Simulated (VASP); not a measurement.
Write the native input for VASP 6.6.1 that does the following.

| Property | Result |
| --- | --- |
| Task | single point |
| Functional | PBE |
| Potentials or basis | VASP PAW PBE potentials, release 64 (Ba_sv, Ti_sv, S, O_h) |
| Cutoff | 1000 eV |
| k mesh | 3 × 3 × 3 |
| Occupations | fermi-dirac, width 0.01 eV |
| Spin | no spin polarisation |
| Dipole correction | no |
| Further INCAR settings | LREAL = Auto; ALGO = Normal; EDIFF = 1e-06; NBANDS = 96 |

The structure of Ba4Ti4SO11 (a cell with a defect) lies in POSCAR:

```
Ba4Ti4SO11
1.0
   -4.0060000000      4.0060000000      4.0060000000
    4.0060000000     -4.0060000000      4.0060000000
    4.0060000000      4.0060000000     -4.0060000000
Ba Ti S O
4 4 1 11
Direct
    0.5065045304      0.5032522652      0.5032522652
    0.0000000000     -0.0032522652      0.5032522652
    0.0000000000      0.5032522652     -0.0032522652
    0.4934954696     -0.0032522652     -0.0032522652
    0.0000000000     -0.0213707283     -0.0213707283
    0.5000000000      0.5000000000      0.0000000000
    0.5000000000      0.0000000000      0.5000000000
    0.0000000000      0.5213707283      0.5213707283
    0.0000000000      0.2500000000      0.2500000000
    0.5000000000      0.7500000000      0.2500000000
    0.5000000000      0.2500000000      0.7500000000
    0.0000000000      0.7500000000      0.7500000000
    0.2509854832     -0.0112672677      0.2397182155
    0.7490145168      0.5112672677      0.2602817845
    0.7490145168     -0.0112672677      0.7377472491
    0.2509854832      0.5112672677      0.7622527509
    0.2509854832      0.2397182155     -0.0112672677
    0.7490145168      0.7377472491     -0.0112672677
    0.7490145168      0.2602817845      0.5112672677
    0.2509854832      0.7622527509      0.5112672677
```

One way to write it, as run:

INCAR

```
PREC = Accurate
ENCUT = 1000
EDIFF = 1E-6
ISMEAR = -1
SIGMA = 0.01
LREAL = Auto
LASPH = True
NELM = 120
ALGO = Normal
ISIF = 2
LWAVE = False
LCHARG = False
GGA = PE
NBANDS = 96
GGA_COMPAT = False
```

KPOINTS

```
Automatic mesh
0
Gamma
  3 3 3
```

Potentials or basis: VASP PAW PBE potentials, release 64 (Ba_sv, Ti_sv, S, O_h).

Run with:

```bash
$ cat potpaw_PBE.64/Ba_sv/POTCAR potpaw_PBE.64/Ti_sv/POTCAR potpaw_PBE.64/S/POTCAR potpaw_PBE.64/O_h/POTCAR > POTCAR
$ mpirun -np 1 vasp_std > vasp.out
```

It gave:

```
Pressure               : 13.8 GPa
Largest force          : 0.043 eV/Å
Band gap on the k mesh : 1.15 eV
```

Caveat: spin-orbit coupling is left out, which moves the levels of the heavy elements.

It took 13 min on 1 thread of Intel(R) Xeon(R) Platinum 8559C (Emerald Rapids), with other jobs on the host, peak memory 0.9 GiB.

Refining the calculation:

There is a fault in the input of the VASP run above. LREAL = Auto evaluates the projectors on a real-space grid. That approximation is meant to save time in large cells, and LREAL = .FALSE. avoids its error.

The run was repeated with this line in the INCAR, and nothing else changed:

```
LREAL = .FALSE.
```

|  | first run | second run |
| --- | --- | --- |
| energy per atom, σ → 0 (eV) | -7.6968 | -7.6937 |
| pressure (GPa) | 13.78 | 14.36 |
| gap on the k mesh (eV) | 1.15 | 1.15 |
| largest force on an atom (eV/Å) | 0.043 | 0.060 |

With the change the pressure rises by 0.58 GPa and the energy per atom rises by 0.0031 eV. As far as this setting goes, the second run's values are the better ones. The other settings and the input cell are as before, and weren't tested.

Both runs used VASP 6.6.1, the later one in a build with local bug fixes that don't change this comparison. The second took 28 min on one core of an Intel Xeon Platinum 8375C, on a shared host.
